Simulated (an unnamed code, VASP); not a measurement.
# SrP2Pb2: VASP beside the unnamed code, part 2 of 2

Wanted: the spread between two codes on one cell, functional and k mesh. The cell is invented: As first built, before any earlier steps moved the atoms or strained the cell (in the runner's words): it takes the EuCd2P2 structure with some of its atoms replaced by other elements, volume scaled by an estimate. It may not be a known or stable phase. The cell is taken from a series of VASP runs on this material, whose earlier steps may have relaxed, scaled or displaced it; both programs get it as it stands. Other levels of theory on this material are compared in a session of their own. Valence electrons are named where the data sets of a main pair hold unlike numbers.

VASP 6.6.1 and the unnamed code.

So far: The structure; VASP: band structure, PBE with D3(BJ).

**3. The unnamed code: band structure, PBE with D3(BJ)**

Level of this step: the unnamed code beside VASP: Kohn-Sham DFT, plane waves, PBE with D3(BJ) (unnamed code).

The unnamed code runs on its default PAW (the set named soft_2) files.

The same cell, functional, mesh and smearing now go to the unnamed code, which takes its cutoff from its data sets.

File input.yaml:

```yaml
crystal:
  lattice:
    - [4.1300093799, 0.0, 0.0]
    - [-2.06500469, 3.5766934633, 0.0]
    - [0.0, 0.0, 9.6113585965]
  atoms:
    - { symbol: Pb, position: [0.66666667, 0.33333333, 0.34466147] }
    - { symbol: Pb, position: [0.33333333, 0.66666667, 0.65533853] }
    - { symbol: Sr, position: [0.0, 0.0, 0.0] }
    - { symbol: P, position: [0.66666667, 0.33333333, 0.8044597831] }
    - { symbol: P, position: [0.33333333, 0.66666667, 0.1955402169] }
hamiltonian:
  xc: pbe
  pseudopotentials: { kind: paw }
  dispersion: d3bj
kpoints:
  mp_grid: { grid: [6, 6, 3] }
  band_path:
    path:
      - [0.0, 0.0, 0.0]
      - [0.13333, 0.0, 0.0]
      - [0.3, 0.0, 0.0]
      - [0.46667, 0.0, 0.0]
      - [0.46667, 0.06667, 0.0]
      - [0.41111, 0.17778, 0.0]
      - [0.35556, 0.28889, 0.0]
      - [0.28889, 0.28889, 0.0]
      - [0.17778, 0.17778, 0.0]
      - [0.06667, 0.06667, 0.0]
      - [0.0, 0.0, 0.03333]
      - [0.0, 0.0, 0.2]
      - [0.0, 0.0, 0.36667]
      - [0.0, 0.0, 0.5]
      - [0.16667, 0.0, 0.5]
      - [0.3, 0.0, 0.5]
      - [0.46667, 0.0, 0.5]
      - [0.46667, 0.06667, 0.5]
      - [0.41111, 0.17778, 0.5]
      - [0.35556, 0.28889, 0.5]
      - [0.28889, 0.28889, 0.5]
      - [0.17778, 0.17778, 0.5]
      - [0.06667, 0.06667, 0.5]
      - [0.5, 0.0, 0.46667]
      - [0.5, 0.0, 0.3]
      - [0.5, 0.0, 0.13333]
      - [0.33333, 0.33333, 0.0]
      - [0.33333, 0.33333, 0.16667]
      - [0.33333, 0.33333, 0.33333]
      - [0.33333, 0.33333, 0.5]
    npoints: 1
scf:
  occupations: { method: fermi_dirac, width: 0.05 }
  n_extra_bands: 8
output:
  forces: true
  stress: true
  eigenvalues: true
```

Command:

```bash
$ dft run input.yaml --threads 2 --pin off --max-ram 4608MiB --backend cpu --events-out ev --progress --plain --runs-dir out
```

Numbers of over 12 decimals in the logs are rounded to 6 here.

The program printed:

```text
Warning: the atoms were moved onto the symmetric positions of the space group found under crystal.symmetry.tolerance 1.0e-5 (fractional; no operation is sought that the atoms, as they stand in a round, miss by more than twice it, and no atom is moved by as much as it), and the run uses the moved positions. Before a round's move an operation carried an atom to 4.13e-8 Å from where it should land, the largest such dist [...]
scf.n_extra_bands = 8 over 24 filled bands (N_el = 48.0): the run solves 32 bands
Engine: dft, aarch64-unknown-linux-gnu
Pseudopotentials: kind: paw
Pseudopotential: Pb, paw, valence charge 14, recommended cutoff 420 eV (normal), Pb.paw
Pseudopotential: Sr, paw, valence charge 10, recommended cutoff 420 eV (normal), Sr.paw
Pseudopotential: P, paw, valence charge 5, recommended cutoff 420 eV (normal), P.paw
Functional definition: PBE
  parameter kappa = 0.804
  parameter beta = 0.066725
  exchange = pbe_x(kappa = kappa, mu = beta*pi^2/3)
  correlation = pbe_c(beta = beta)
Crystal: 5 atoms, lattice volume = 141.977 Å³
Basis set: ecut = 420 eV, 2709 PW (Γ), exchange–correlation on 60×60×144 points (8 copies of the dense FFT grid, shifted against one another)
Bands: 32, of which v1, the nominal top of the filled ones, is band 24 counted from 1 (23 counted from 0)
Symmetry: 12 space group operations
Space group: P-3m1 (ITA 164), of the structure as read, at distance tolerance 5.2e-5 Å
k-points: 17 of 108
Non-local potential: Pb, projectors of the file, l = 0: 2, l = 1: 2, l = 2: 2, l = 3: 2
Non-local potential: Sr, projectors of the file, l = 0: 3, l = 1: 2, l = 2: 2
Non-local potential: P, projectors of the file, l = 0: 2, l = 1: 2, l = 2: 2
PAW form: soft (Blöchl's): semilocal exchange-correlation on the pseudo side does not see the compensation charge
PAW one-centre angular grid: Pb, 590 points (default); XC on 64 Gauss nodes
PAW one-centre angular grid: Sr, 110 points (default); XC on 64 Gauss nodes
PAW one-centre angular grid: P, 110 points (default); XC on 64 Gauss nodes
Initial density: superposition of atomic densities (neutral atoms: chi_scale 0, normalization atom), corrected by the library's trained network
Initial wavefunctions: pseudopotential atomic-orbital guess
Functional: x = pbe(κ = 0.804, μ = 0.219515), c = pbe(β = 0.066725)
SCF iter   1: F=—  HF=-28872.647918 eV  |F-HF|=—  |Δ(HF+E_count)|=         —  Δρ=1.40e-3  dr2=3.44e-3  ethr=1.77e-3  ⟨swp⟩=11.7  Hψ=3576  notcnv=0  defer=1
preconditioner: auto → Resta (q_TF=auto, 2.277 Å⁻¹)  ε∞=3.1  [insulator: Δε(μ)=0.202 eV  Ē_g=14.676 eV  σ=0.050 eV  W_gap=0.67  n_scr=36 (ndim 8)  ℏωp=21.1 eV  f_vac=0.009  D(μ)=0.18/eV (n_scr^D=0)  ε∞_Penn≈3.1]
SCF iter   2: F=—  HF=-28872.646814 eV  |F-HF|=—  |Δ(HF+E_count)|=   1.10e-3  Δρ=7.58e-4  dr2=4.08e-3  ethr=7.18e-6  ⟨swp⟩=3.1  Hψ=1223  notcnv=0  defer=18
SCF iter   3: F=—  HF=-28872.646713 eV  |F-HF|=—  |Δ(HF+E_count)|=   1.01e-4  Δρ=4.67e-4  dr2=7.06e-4  ethr=7.18e-6  ⟨swp⟩=2.0  Hψ=605  notcnv=0  defer=18
SCF iter   4: F=—  HF=-28872.646845 eV  |F-HF|=—  |Δ(HF+E_count)|=   1.31e-4  Δρ=2.04e-4  dr2=1.97e-4  ethr=1.47e-6  ⟨swp⟩=2.0  Hψ=621  notcnv=0  defer=18
SCF iter   5: F=—  HF=-28872.646884 eV  |F-HF|=—  |Δ(HF+E_count)|=   3.98e-5  Δρ=6.13e-5  dr2=8.15e-6  ethr=4.10e-7  ⟨swp⟩=2.0  Hψ=636  notcnv=0  defer=18
SCF iter   6: F=—  HF=-28872.646901 eV  |F-HF|=—  |Δ(HF+E_count)|=   1.64e-5  Δρ=2.06e-5  dr2=9.87e-7  ethr=1.70e-8  ⟨swp⟩=2.8  Hψ=724  notcnv=0  defer=19
SCF iter   7: F=-28872.646902 eV  HF=-28872.646902 eV  |F-HF|=2.94e-8  |Δ(HF+E_count)|=   1.26e-6  Δρ=4.76e-6  dr2=5.38e-8  ethr=2.08e-10  ⟨swp⟩=11.6  Hψ=3054  notcnv=0
SCF 1 converged in 7 iterations: F = -28872.646902 eV  dr2 = 5.38e-8
  greatest PAW one-centre occupation: 0.987 electrons in one spin orbital (limit 2), on the Sr atom at site 2 (counted from 0), in its partial waves of l = 0
NSCF: frozen V_eff on 30 k-points
SCF converged after 7 iterations
Free energy (F): -28872.646902 eV
Harris-Foulkes:  -28872.646902 eV  (|F-HF|=2.94e-8)
Internal energy: -28872.645183 eV  (E = F + TS)
E sigma→0 (E₀):  -28872.646042 eV
Entropy (-TS):   -0.001719 eV (-0.344 meV/atom)
Fermi energy:    8.562720 eV
--- Per-component energies (eV) ---
  E_band       = -208.977904
  E_kinetic    = 964.158232
  E_local      = -3180.667835  (includes V_loc(G=0)·N_el)
  E_nonlocal   = 969.649999
  E_hartree    = 1156.567284
  E_xc         = -738.253243
  E_vxc        = -549.045976  (∫ρ·V_xc dr)
  E_paw        = -24645.197427  (= ΣΔE_a)
  E_vpaw       = -726.207033  (= ΣTr[D̂ρ^β])
  E_aug_tail   = 0.000104  (compensation charges beyond the density's cutoff)
  E_ewald      = -3397.184259
  E_disp       = -1.718038  (pairwise vdW)
  E_smearing   = -0.001719  (= −TS)
  E_closure    = -0.000000  (closes the sum)
  Σ components = -28872.646902   (vs F -28872.646902, Δ=0.00e0)
--- Forces (eV/Å), atoms counted from 1 ---
  atom   1  Pb    -0.00000000     0.00000000    -0.01465303
  atom   2  Pb     0.00000000    -0.00000000     0.01465303
  atom   3  Sr     0.00000000     0.00000000     0.00000000
  atom   4  P      0.00000000    -0.00000000     0.00788341
  atom   5  P     -0.00000000     0.00000000    -0.00788341
  max |Σ_I F_I| component: 1.16e-17 eV/Å
--- Stress (GPa, compression-positive) ---
       -0.040289       0.000000       0.000000
        0.000000      -0.040289       0.000000
        0.000000       0.000000      -0.054502
  P = ⅓ Tr σ = -0.0450 GPa (-0.450 kbar)
--- Band table (eV; the first three rows and the last of 17) ---
  k-point 0: bands = [... 20 lower, 6.9881, 7.5666, 7.5666, 8.5195, 8.7299, 10.6425, 10.6425, 10.9609, ... 4 higher]
  k-point 1: bands = [... 20 lower, 7.0203, 7.5120, 7.5120, 7.8426, 9.0558, 10.6630, 10.8374, 10.8374, ... 4 higher]
  k-point 2: bands = [... 20 lower, 6.5056, 6.7671, 7.1375, 7.7881, 9.5830, 10.3763, 10.8090, 11.1773, ... 4 higher]
  k-point 16: bands = [... 20 lower, 5.5597, 5.5597, 6.4876, 6.4876, 9.3052, 10.7308, 10.7308, 10.7605, ... 4 higher]
```

Elapsed: 3.8 s, on 2 threads of Arm Neoverse V2, shared host; peak memory 0.42 GiB.

The column dr2 measures how far the density is from self-consistency, as an energy; F and HF (Harris–Foulkes) agree once it is small.

**4. Differences**

Known differences besides the potentials themselves: the cutoff is 420 eV in the unnamed code and 400 eV in VASP; VASP leaves aspherical gradient terms in its spheres out (LASPH is not set), the unnamed code keeps them. Total energies have different zeros and are not compared.

The two programs side by side:

```
                     quantity  unnamed  VASP  difference
               pressure (GPa)   -0.05  -0.02       -0.03
gap over the path points (eV)   0.210  0.194      +0.017
```

Levels at points of the path, from each program's valence-band top (eV; 4 filled, then empty):

```
k (reciprocal lattice)                                 unnamed                                    VASP
     0.000 0.000 0.000   -1.53 -0.95 -0.95 0.00 0.21 2.12 2.12   -1.54 -0.95 -0.95 0.00 0.19 2.12 2.12
     0.133 0.000 0.000  -1.88 -1.68 -1.25 -0.53 1.03 2.03 2.25  -1.89 -1.69 -1.25 -0.53 1.02 2.02 2.24
     0.300 0.000 0.000  -2.09 -1.89 -1.75 -1.45 0.67 1.54 2.05  -2.09 -1.90 -1.76 -1.45 0.66 1.53 2.04
     0.467 0.000 0.000  -2.59 -2.34 -2.24 -1.28 0.52 1.52 1.70  -2.60 -2.34 -2.24 -1.28 0.51 1.51 1.69
     0.467 0.067 0.000  -2.79 -2.44 -2.22 -1.31 0.73 1.68 1.70  -2.79 -2.45 -2.23 -1.31 0.72 1.67 1.70
     0.411 0.178 0.000  -2.96 -2.84 -2.12 -1.54 0.93 1.90 1.95  -2.97 -2.85 -2.13 -1.54 0.93 1.90 1.95
     0.356 0.289 0.000  -3.07 -2.93 -2.00 -1.84 0.43 2.00 2.06  -3.08 -2.94 -2.00 -1.84 0.43 2.00 2.05
     0.289 0.289 0.000  -3.31 -2.74 -2.00 -1.75 0.55 1.83 2.13  -3.31 -2.75 -2.01 -1.75 0.55 1.82 2.13
     0.178 0.178 0.000  -2.72 -2.21 -1.64 -1.31 0.82 2.10 2.34  -2.72 -2.22 -1.64 -1.31 0.81 2.10 2.34
     0.067 0.067 0.000  -1.79 -1.62 -1.26 -0.36 0.91 2.23 2.38  -1.80 -1.63 -1.27 -0.36 0.90 2.23 2.38
```

The largest component of a force difference here is 14 meV/Å. Among the levels compared at these points, filled levels agree within 8 meV and empty ones within 17 meV. The unnamed code's pressure holds a Pulay correction of 0.02 GPa; VASP's holds none.

**5. Results**

* largest difference of a filled level at the path points (band structure, PBE with D3(BJ)): 8 meV

In words: The largest difference of a filled level at the path points is 8 meV (band structure, PBE with D3(BJ)), within the 80 meV picked in this series as the mark of a large difference. 5 further pairs of this series are not shown here. How closely two codes agree says nothing of how well the functional describes the real material.

[Lines on the potential files, build, host, timing and source positions are cut from VASP's logs without a mark.]

[Logs are printed without paths, hosts, clocks, repeated set-up lines and the standing remarks that a program may print on its own settings, such as how far it seeks lower states.]

[Hosts, paths, dates, database ids (printed as entryN), source tags and the programs' standing remarks are cut or masked in the printed files.]

[VASP runs that did not converge can be left out without a line of their own.]
